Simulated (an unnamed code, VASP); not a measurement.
# Se (Selenium): VASP beside the unnamed code, part 2 of 2

Aim: how closely do two programs agree when they are given the same cell, functional and k mesh? The cell is taken from a series of runs on this material, whose earlier steps may have relaxed, scaled, displaced or heated it; both programs get it as it stands.

VASP 6.6.1 and the unnamed code.

So far: The structure; VASP: zone-centre phonons, LDA.

**2. VASP: zone-centre phonons, LDA (continued)**

Level of this step: LDA; plane waves and PAW (Se) (VASP).

Parts of OUTCAR (step 2):

```text
ion  position               nearest neighbor table
   1  0.257  0.000  0.333-   3 2.44   2 2.44
   2  0.000  0.257  0.667-   3 2.44   1 2.44
   3  0.743  0.743  0.000-   1 2.44   2 2.44

  LATTYP: Found a hexagonal cell.
 ALAT       =     3.9418075034
 C/A-ratio  =     1.2983309838

 Subroutine GETGRP returns: Found  6 space group operations
 (whereof  2 operations were pure point group operations)

The static configuration has the point symmetry C_2 .
 The point group associated with its full space group is D_3 .

 Found     34 irreducible k-points:

   k-points           NKPTS =     34   k-points in BZ     NKDIM =     34   number of bands    NBANDS=     15

   dimension x,y,z NGX =    30 NGY =   30 NGZ =   40
   dimension x,y,z NGXF=    60 NGYF=   60 NGZF=   80

   ENCUT  =  500.0 eV  36.75 Ry    6.06 a.u.   7.19  7.19  9.33*2*pi/ulx,y,z

   NELECT =      18.0000    total number of electrons

 k-points in reciprocal lattice and weights: Automatic mesh
   0.00000000  0.00000000  0.00000000       0.005
   0.16666667  0.00000000  0.00000000       0.028
   0.33333333  0.00000000  0.00000000       0.028
   0.50000000  0.00000000  0.00000000       0.014
   0.16666667  0.16666667  0.00000000       0.028
   0.33333333  0.16666667  0.00000000       0.056
   0.33333333  0.33333333  0.00000000       0.009
   0.00000000  0.00000000  0.16666667       0.009
   0.16666667  0.00000000  0.16666667       0.028
[...]
0.33333333  0.16666667  0.50000000       0.056
   0.33333333  0.33333333  0.50000000       0.009

 average (electrostatic) potential at core
       1 -60.7294       2 -60.7294       3 -60.7294

  Total        0.0853271      0.0853271      0.1353916      0.0000000      0.0000000     -0.0000000
  in kB        1.9851589      1.9851589      3.1499237      0.0000000      0.0000000     -0.0000000
  external PRESSURE =       2.3734138 kB  Pullay stress =       0.0000000 kB

  energy-cutoff  :      500.00
  volume of cell :       68.87
      direct lattice vectors                 reciprocal lattice vectors
     3.941807503  0.000000000  0.000000000     0.253690724  0.146468408  0.000000000
    -1.970903752  3.413705435  0.000000000     0.000000000  0.292936816  0.000000000
     0.000000000  0.000000000  5.117770814     0.000000000  0.000000000  0.195397574

 POSITION                                       TOTAL-FORCE (eV/Angst)
 -----------------------------------------------------------------------------------
      1.01123      0.00000      1.70592         0.017518     -0.000000      0.000000
     -0.50561      0.87575      3.41185        -0.008759      0.015171     -0.000000
      1.46529      2.53796      0.00000        -0.008759     -0.015171      0.000000
 -----------------------------------------------------------------------------------
    total drift:                               -0.000000     -0.000000      0.000000

 MACROSCOPIC STATIC DIELECTRIC TENSOR (including local field effects in DFT)
 ------------------------------------------------------
         123.162864     0.000000     0.000000
           0.000000   123.162864    -0.000000
           0.000000     0.000000    38.969568
 ------------------------------------------------------

 PIEZOELECTRIC TENSOR (including local field effects)  for field in x, y, z        (C/m^2)
          XX          YY          ZZ          XY          YZ          ZX
  --------------------------------------------------------------------------------
  x    -1.05813     1.05813    -0.00000     0.00000     0.79351     0.00000
  y    -0.00000     0.00000     0.00000     1.05813    -0.00000    -0.79351
  z     0.00000     0.00000     0.00000    -0.00000     0.00000     0.00000

 BORN EFFECTIVE CHARGES (including local field effects) (in |e|, cummulative output)
 ---------------------------------------------------------------------------------
 ion    1
    1     2.13933     0.00000     0.00000
    2     0.00000    -2.13933     1.59963
    3     0.00000     2.06857     0.00000
 ion    2
[... 10 lines left out ...]

   1 f  =    5.962352 THz    37.462562 2PiTHz  198.882652 cm-1    24.658295 meV
             X         Y         Z           dx          dy          dz
      1.011226  0.000000  1.705924     0.060598   -0.107892   -0.695208
     -0.505613  0.875748  3.411847    -0.123735    0.001369    0.686065
      1.465291  2.537958  0.000000     0.063054    0.106376    0.009143

   2 f  =    5.962352 THz    37.462562 2PiTHz  198.882652 cm-1    24.658295 meV
             X         Y         Z           dx          dy          dz
      1.011226  0.000000  1.705924    -0.107794   -0.060653   -0.390821
     -0.505613  0.875748  3.411847     0.001467    0.123680   -0.406657
      1.465291  2.537958  0.000000     0.106474   -0.063110    0.797478

   3 f  =    5.284082 THz    33.200866 2PiTHz  176.258003 cm-1    21.853197 meV
             X         Y         Z           dx          dy          dz
      1.011226  0.000000  1.705924    -0.577350   -0.000000   -0.000000
     -0.505613  0.875748  3.411847     0.288675   -0.500000   -0.000000
      1.465291  2.537958  0.000000     0.288675    0.500000    0.000000

   4 f  =    4.068434 THz    25.562724 2PiTHz  135.708345 cm-1    16.825683 meV
             X         Y         Z           dx          dy          dz
      1.011226  0.000000  1.705924     0.351526   -0.441024    0.136782
     -0.505613  0.875748  3.411847    -0.557748   -0.084229   -0.162870
      1.465291  2.537958  0.000000     0.205883    0.524828    0.026088

   5 f  =    4.068434 THz    25.562724 2PiTHz  135.708345 cm-1    16.825683 meV
             X         Y         Z           dx          dy          dz
      1.011226  0.000000  1.705924     0.440741    0.351753   -0.109095
     -0.505613  0.875748  3.411847     0.083946   -0.557522   -0.063909
      1.465291  2.537958  0.000000    -0.525112    0.206109    0.173005

   6 f  =    4.039154 THz    25.378751 2PiTHz  134.731666 cm-1    16.704590 meV
             X         Y         Z           dx          dy          dz
      1.011226  0.000000  1.705924     0.000000   -0.577350    0.000075
     -0.505613  0.875748  3.411847     0.500000    0.288675    0.000075
      1.465291  2.537958  0.000000    -0.500000    0.288675    0.000075

   7 f/i=    0.000523 THz     0.003284 2PiTHz    0.017435 cm-1     0.002162 meV
             X         Y         Z           dx          dy          dz
      1.011226  0.000000  1.705924     0.000000   -0.000075   -0.577350
     -0.505613  0.875748  3.411847     0.000065    0.000037   -0.577350
      1.465291  2.537958  0.000000    -0.000065    0.000037   -0.577350

   8 f/i=    0.001405 THz     0.008826 2PiTHz    0.046858 cm-1     0.005810 meV
             X         Y         Z           dx          dy          dz
      1.011226  0.000000  1.705924    -0.049607   -0.575028    0.000023
     -0.505613  0.875748  3.411847    -0.049419   -0.575297   -0.000013
      1.465291  2.537958  0.000000    -0.049746   -0.575325   -0.000010

   9 f/i=    0.001405 THz     0.008826 2PiTHz    0.046858 cm-1     0.005810 meV
             X         Y         Z           dx          dy          dz
      1.011226  0.000000  1.705924    -0.575405    0.049575   -0.000002
     -0.505613  0.875748  3.411847    -0.575136    0.049762   -0.000019
      1.465291  2.537958  0.000000    -0.575108    0.049436    0.000021

 MACROSCOPIC STATIC DIELECTRIC TENSOR IONIC CONTRIBUTION
 ------------------------------------------------------
           8.303332    -0.000000    -0.000000
          -0.000000     8.303332    -0.000000
          -0.000000    -0.000000     6.399368
 ------------------------------------------------------

 ELASTIC MODULI CONTR FROM IONIC RELAXATION (kBar)
 Direction    XX          YY          ZZ          XY          YZ          ZX
 --------------------------------------------------------------------------------
 XX        -400.5991   -176.8825   -332.6355     -0.0000   -161.9690     -0.0000
 YY        -176.8825   -400.5991   -332.6355      0.0000    161.9690     -0.0000
 ZZ        -332.6355   -332.6355   -383.2032     -0.0000      0.0000     -0.0000
 XY          -0.0000      0.0000     -0.0000   -112.1336      0.0000   -158.5935
 YZ        -161.9690    161.9690      0.0000      0.0000   -275.9848      0.0000
 ZX          -0.0000     -0.0000     -0.0000   -158.5935      0.0000   -270.3491
 --------------------------------------------------------------------------------

 PIEZOELECTRIC TENSOR IONIC CONTR  for field in x, y, z        (C/m^2)
          XX          YY          ZZ          XY          YZ          ZX
  --------------------------------------------------------------------------------
  x    -0.61203     0.61203     0.00000    -0.00000    -0.47883    -0.00000
  y     0.00000    -0.00000     0.00000     0.61203     0.00000     0.44098
  z    -0.00000    -0.00000    -0.00000     0.03950     0.00000    -0.00000
```

With a direct gap this small, the dielectric response converges slowly with the mesh, so tensor and charges are uncertain; a mesh that holds the point of the least gap tends to give too large a tensor.

**3. The unnamed code: zone-centre phonons, LDA**

Unnamed-code runs on norm-conserving files, of PseudoDojo where its log says so.

The same cell, functional (in two slightly different forms) and mesh now go to the unnamed code, which takes its cutoff from its data sets.

input.yaml

```yaml
crystal:
  lattice:
    - [3.9418075034, 0.0, 0.0]
    - [-1.9709037517, 3.4137054348, 0.0]
    - [0.0, 0.0, 5.117770814]
  atoms:
    - { symbol: Se, position: [0.2565387338, 0.0, 0.3333333333] }
    - { symbol: Se, position: [0.0, 0.2565387338, 0.6666666667] }
    - { symbol: Se, position: [0.7434612662, 0.7434612662, 0.0] }
kpoints:
  mp_grid: { grid: [6, 6, 6] }
hamiltonian:
  xc: lda
  pseudopotentials: { kind: nc, accuracy: standard }
scf:
  occupations: { method: fixed }
output:
  eigenvalues: true
phonons:
  method: dfpt
  dielectric: true
  rigid_motions: translations
```

On the command line:

```sh
> dft run input.yaml --threads 4 --pin off --max-ram 8192MiB --backend cpu --events-out ev --progress --plain --runs-dir out
```

The program printed:

```text
Engine: dft, aarch64-unknown-linux-gnu
Pseudopotentials: kind: nc
Pseudopotential: Se, nc, valence charge 16, recommended cutoff 1170.089609 eV (normal), Se.nc.paw (PseudoDojo's, or run here from an input of PseudoDojo's; its table is named by hamiltonian.pseudopotentials.accuracy)
Functional definition: SPW92
  exchange = slater_x
  correlation = pw_c
Crystal: 3 atoms, lattice volume = 68.866 Å³
Basis set: ecut = 1170.089609 eV, 6161 PW (Γ), exchange–correlation on 90×90×120 points (8 copies of the dense FFT grid, shifted against one another)
Bands: 29, of which v1, the nominal top of the filled ones, is band 24 counted from 1 (23 counted from 0)
Symmetry: 6 space group operations
k-points: 112 of 216 (irreducible under 1 space group operation, time reversal used)
Non-local potential: Se, projectors of the file, l = 0: 2, l = 1: 2, l = 2: 2
Initial density: superposition of atomic densities (chi_scale 0.1, normalization cell)
Initial wavefunctions: pseudopotential atomic-orbital guess
Functional: x = slater, c = lda
SCF iter   1: F=—  HF=-9892.614120 eV  |F-HF|=—  |Δ(HF+E_count)|=         —  Δρ=2.64e-2  dr2=2.84e-1  ethr=3.10e-3  ⟨swp⟩=4.8  Hψ=11615  notcnv=0  defer=321
preconditioner: auto → Resta (q_TF=auto, 2.569 Å⁻¹)  ε∞=4.3  [insulator: Δε(μ)=0.424 eV  Ē_g=10.516 eV  n_scr=22 (ndim 8)  ℏωp=19.0 eV  f_vac=0.008  ε∞_Penn≈4.3]
SCF iter   2: F=—  HF=-9892.549906 eV  |F-HF|=—  |Δ(HF+E_count)|=   6.42e-2  Δρ=1.37e-2  dr2=7.57e-2  ethr=5.91e-4  ⟨swp⟩=2.0  Hψ=4364  notcnv=0  defer=335
SCF iter   3: F=—  HF=-9892.532649 eV  |F-HF|=—  |Δ(HF+E_count)|=   1.73e-2  Δρ=1.50e-3  dr2=9.54e-4  ethr=1.58e-4  ⟨swp⟩=4.0  Hψ=5301  notcnv=0  defer=335
SCF iter   4: F=—  HF=-9892.532656 eV  |F-HF|=—  |Δ(HF+E_count)|=   7.60e-6  Δρ=3.15e-4  dr2=6.22e-5  ethr=1.99e-6  ⟨swp⟩=2.0  Hψ=5427  notcnv=0  defer=335
SCF iter   5: F=—  HF=-9892.532657 eV  |F-HF|=—  |Δ(HF+E_count)|=   3.74e-7  Δρ=7.02e-5  dr2=2.40e-6  ethr=1.30e-7  ⟨swp⟩=2.2  Hψ=5518  notcnv=0  defer=335
SCF iter   6: F=—  HF=-9892.532499 eV  |F-HF|=—  |Δ(HF+E_count)|=   1.58e-4  Δρ=1.39e-5  dr2=7.30e-8  ethr=5.00e-9  ⟨swp⟩=3.0  Hψ=6377  notcnv=0  defer=312
SCF iter   7: F=—  HF=-9892.532499 eV  |F-HF|=—  |Δ(HF+E_count)|=   6.71e-9  Δρ=2.22e-6  dr2=2.24e-9  ethr=1.52e-10  ⟨swp⟩=2.1  Hψ=5495  notcnv=0  defer=312
SCF iter   8: F=-9892.532499 eV  HF=-9892.532499 eV  |F-HF|=9.09e-12  |Δ(HF+E_count)|=  6.04e-10  Δρ=3.31e-7  dr2=4.45e-11  ethr=1.00e-12  ⟨swp⟩=15.6  Hψ=24737  notcnv=0
SCF 1 converged in 8 iterations: F = -9892.532499 eV  dr2 = 4.45e-11
NSCF: frozen V_eff on 6 k-points
DFPT response loops at Γ: preconditioner auto → Resta (q_TF=auto, 2.569 Å⁻¹)  ε∞=14.9 (no band partly filled); β = 1.00, the filter's whole step (`scf.mixing.beta` (0.50) is not read by the response loops at its default; to damp them type it under 1.00, their step now; it binds the ground state too); Broyden in place of MSR1
── the response to a field inside a basis, on 14×14×8 k-points: an SCF that follows is theirs, and a resumed run solves both again ──
Bands: 25, of which v1, the nominal top of the filled ones, is band 24 counted from 1 (23 counted from 0)
k-points: 420
Initial density: handed on by an earlier stage of this run
Initial wavefunctions: pseudopotential atomic-orbital guess (no wavefunctions were taken with the density)
Eigensolver: Dense (420 Hₖ)
SCF iter   1: F=—  HF=-9892.513718 eV  |F-HF|=—  |Δ(HF+E_count)|=         —  Δρ=2.71e-4  dr2=1.88e-5  ethr=1.00e-1
preconditioner: auto → Resta (q_TF=auto, 2.569 Å⁻¹)  ε∞=6.5  [insulator: Δε(μ)=0.262 eV  Ē_g=8.076 eV  n_scr=22 (ndim 8)  ℏωp=19.0 eV  f_vac=0.022  ε∞_Penn≈6.5]
SCF iter   2: F=—  HF=-9892.513714 eV  |F-HF|=—  |Δ(HF+E_count)|=   3.83e-6  Δρ=1.36e-4  dr2=4.16e-6  ethr=3.91e-8
SCF iter   3: F=-9892.513713 eV  HF=-9892.513713 eV  |F-HF|=4.25e-9  |Δ(HF+E_count)|=   7.54e-7  Δρ=1.46e-5  dr2=9.32e-8  ethr=8.67e-9
SCF 1 converged in 3 iterations: F = -9892.513713 eV  dr2 = 9.32e-8
DFPT response loops at Γ: preconditioner auto → Resta (q_TF=auto, 2.569 Å⁻¹)  ε∞=15.1 (no band partly filled); β = 1.00, the filter's whole step (`scf.mixing.beta` (0.50) is not read by the response loops at its default; to damp them type it under 1.00, their step now; it binds the ground state too); Broyden in place of MSR1
WARN: field response: ε∞ stands inside a basis, on 14×14×8 points; the force constants stand on the 6×6×6 k-mesh, whose period is 7.84 times the interband length at k = (0.3333, 0.3333, -0.5000), direct gap 0.272 eV, under 14: take them and everything formed from them as unconverged, and compare with a denser kpoints.mp_grid
SCF converged after 8 iterations
Free energy (F): -9892.532499 eV
Harris-Foulkes:  -9892.532499 eV  (|F-HF|=9.09e-12)
Internal energy: -9892.532499 eV  (E = F + TS)
E sigma→0 (E₀):  -9892.532499 eV
Fermi energy:    9.763915 eV
--- Per-component energies (eV) ---
  E_band       = -1108.884711
  E_kinetic    = 6395.872136
  E_local      = -7529.489400  (includes V_loc(G=0)·N_el)
  E_nonlocal   = -4159.625521
  E_hartree    = 2782.767998
  E_xc         = -1946.581173
  E_vxc        = -1381.178105  (∫ρ·V_xc dr)
  E_ewald      = -5435.476539
  E_smearing   = -0.000000  (= −TS)
  E_closure    = -0.000000  (closes the sum)
  Σ components = -9892.532499   (vs F -9892.532499, Δ=0.00e0)
--- Band table (eV; the first three rows and the last of 112) ---
  k-point 0: bands = [... 20 lower, 6.3322, 7.7755, 7.7755, 9.0336, 11.0658, 11.0658, 11.7316, 15.9757, ... 1 higher]
  k-point 1: bands = [... 20 lower, 6.6696, 7.7913, 7.9326, 8.9729, 10.8442, 10.8860, 11.4065, 15.7673, ... 1 higher]
  k-point 2: bands = [... 20 lower, 6.7430, 8.0412, 8.1433, 8.7737, 10.5035, 10.5954, 10.8185, 15.2641, ... 1 higher]
  k-point 111: bands = [... 20 lower, 5.3373, 6.9809, 7.4641, 9.5726, 10.8464, 12.1307, 12.7569, 15.5084, ... 1 higher]
--- Phonons (Γ-DFPT): 3 representative perturbations + reference, on 112 of 216 k-points (Σ response iterations 12) ---
  k mesh reduced under 1 symmetry operation, with k and −k counted as one. Each operation leaves every solved perturbation unchanged. A smaller set is not considered because the run solves the response to a homogeneous field
  ASR residual: 3.394e-4 → 0.000e0 eV/Å²; symmetrization residual: 7.395e-5 eV/Å²
  ASR residual per site (eV/Å²): 3.39e-4 3.04e-4 3.04e-4
  Γ frequencies (cm⁻¹): 0.00 0.00 0.00 133.85 134.54 134.54 174.50 198.54 198.54
  ε∞ (high-frequency dielectric tensor):
       27.347195     0.000000    -0.000000
        0.000000    27.347195     0.000000
       -0.000000     0.000000    41.139899
  ε⁰ (static dielectric tensor: ions relaxed, cell fixed):
       35.001490     0.000000    -0.000000
        0.000000    35.001490     0.000000
       -0.000000     0.000000    47.563012
  ε⁰ − ε∞ (ionic part):
        7.654295     0.000000    -0.000000
        0.000000     7.654295     0.000000
       -0.000000     0.000000     6.423112
  softest optical mode at Γ: 133.85 cm⁻¹; the repairs (sum rule, projections) moved no ω² at Γ by more than (1.88 cm⁻¹)²
  Born effective charges Z* (e; rows j = field, columns β = displacement):
    site 0:
         2.03425   -0.00000    0.00000
        -0.00000   -2.03425    1.52895
         0.00000    2.05902    0.00000
    site 1:
        -1.01713   -1.76172   -1.32411
        -1.76172    1.01713   -0.76447
        -1.78316   -1.02951    0.00000
    site 2:
        -1.01713    1.76172    1.32411
         1.76172    1.01713   -0.76447
         1.78316   -1.02951    0.00000
  Z* charge neutrality: 2.173e-2 e pre-enforcement
  solved inside a basis spanned on kpoints, on 14×14×8 k-points transformed towards the longest dipole: ε∞ is read to err by 2.4e-1, Z* by 4.2e-2 e (field_mesh: kpoints solves on kpoints); Z* is corrected for what the basis lacks
  optical modes at Γ without the LO–TO term, one row a degenerate level:
      ω (cm⁻¹)  modes    IR ((D/Å)²/amu)
        133.85      1             3.7157
        134.54      2             8.6449
        174.50      1             0.0000
        198.54      2             0.6575
  optical modes at Γ + LO–TO along q̂ = [1.0000, 0.0000, 0.0000]:
      ω (cm⁻¹)  modes    IR ((D/Å)²/amu)
        133.85      1             3.7157
        134.54      1             4.3225
[...]
optical modes at Γ + LO–TO along q̂ = [0.0000, 1.0000, 0.0000]:
      ω (cm⁻¹)  modes    IR ((D/Å)²/amu)
[...]
151.29      1             4.1079
        174.50      1             0.0000
        198.54      1             0.3288
        199.74      1             0.5433
  optical modes at Γ + LO–TO along q̂ = [0.0000, 0.0000, 1.0000]:
      ω (cm⁻¹)  modes    IR ((D/Å)²/amu)
        134.54      2             8.6449
        143.92      1             3.7157
        174.50      1             0.0000
        198.54      2             0.6575
```

Elapsed: 3.6 min, on 4 threads of Arm Neoverse V2, shared host; peak memory 4.1 GiB.

Reading the cycles: dr2 is the Hartree energy of the density residual (eV), the measure of convergence; HF is the Harris–Foulkes estimate of the energy, which meets the free energy F at convergence.

**4. Side by side**

Known differences besides the potentials themselves: the two LDA forms differ slightly; fixed occupations in the unnamed code, narrow Gaussian smearing in VASP; VASP's response is taken on the typed mesh, the unnamed code refines its own for the field response alone; the data sets hold 48 valence electrons in the unnamed code (on norm-conserving files, of PseudoDojo where its log says so) and 18 in VASP; the cutoff is 1170.09 eV in the unnamed code and 500 eV in VASP; VASP's log shows a relativistic correction to its local exchange, the unnamed code's none. Total energies have different zeros and are not compared.

The two programs side by side:

```csv
quantity,unnamed code,VASP,difference
optical mode 1 (cm⁻¹),133.8,134.7,-0.65 %
optical mode 2 to 3 (cm⁻¹),134.5,135.7,-0.86 %
optical mode 4 (cm⁻¹),174.5,176.3,-1.00 %
optical mode 5 to 6 (cm⁻¹),198.5,198.9,-0.17 %
```

Not compared: the dielectric constant (VASP's run gives none, or none that is converged on this mesh at a gap this small). Modes are paired by rising frequency, not by their patterns, so a pair may set unlike modes beside each other; they are those without the splitting of longitudinal modes.

**5. Results**

```
r.m.s. difference of the optical zone-centre modes, each program's sorted by frequency (zone-centre phonons, LDA) : 1.1 cm⁻¹
difference in optical mode 4 (zone-centre phonons, LDA)                                                           : -1.0 %
```

The r.m.s. difference of the optical zone-centre modes, each program's sorted by frequency is 1.1 cm⁻¹ (zone-centre phonons, LDA). The data sets hold unlike numbers of valence electrons (48 in the unnamed code and 18 in VASP), so part of the differences comes from the potentials. Among the rows given in per cent, the largest difference of the zone-centre phonons, LDA pair is in optical mode 4, -1.0 %. Such differences can come from data sets, numerical settings and the points named under the comparisons, not from the functional's error against experiment.

**Going back: too coarse a k mesh for the dielectric tensor**

The dielectric tensor of VASP's phonon run of Se at LDA comes from a 6×6×6 mesh. It converges far more slowly with the k mesh than the energy does, because the transitions with the least energy weigh most and often lie in a small part of the zone. VASP doesn't warn of that, so only denser meshes can show it.

The rerun has a denser mesh (without the modes, to save time). Changes to INCAR:

```diff
-IBRION = 8
-KPAR = 2
```

KPOINTS:

```
Automatic mesh
0
Gamma
36 36 36
0 0 0
```

VASP rounds the bands to 16 for these ranks. Before and after:

| run | k mesh | ε∞ xx | ε∞ zz | Born charge xx of the first Se (e) |
| --- | --- | --- | --- | --- |
| first run | 6×6×6 | 123.163 | 38.970 | 2.139 |
| the same again | 6×6×6 | 123.173 | 38.970 | 2.139 |
| test | 9×9×9 | 31.026 | 39.279 | 1.993 |
| test | 12×12×12 | 37.689 | 40.198 | 2.018 |
| test | 18×18×18 | 29.819 | 40.466 | 2.010 |
| test | 24×24×24 | 28.117 | 40.623 | 2.010 |
| rerun | 36×36×36 | 27.313 | 40.726 | 2.011 |

The series hasn't fully settled: in its last step ε∞ xx goes from 28.117 to 27.313 (-2.9 %), so the rerun's values aren't final. The first run was on 2 MPI ranks of Intel Xeon Platinum 8488C (Sapphire Rapids), shared host. The new runs used another build of VASP 6.6.1, and the rerun was on 4 MPI ranks of AMD EPYC (Zen 4) in a virtual machine, shared host.

ε∞ xx goes from 123.163 to 27.313 (-77.8 %), ε∞ zz goes from 38.970 to 40.726 (+4.5 %) and the Born charge xx of the first Se goes from 2.139 to 2.011 e (-6.0 %). The new values replace the first ones. Whatever else rests on the first run is still printed as it gave it, and may be off too.

[Lines on the potential files, build, host, timing and source positions are cut from VASP's logs without a mark.]

[Logs are printed without paths, hosts, clocks, repeated set-up lines and the standing remarks that a program may print on its own settings, such as how far it seeks lower states.]

[Hosts, paths, dates, database ids (printed as entryN), source tags and the programs' standing remarks are cut or masked in the printed files.]
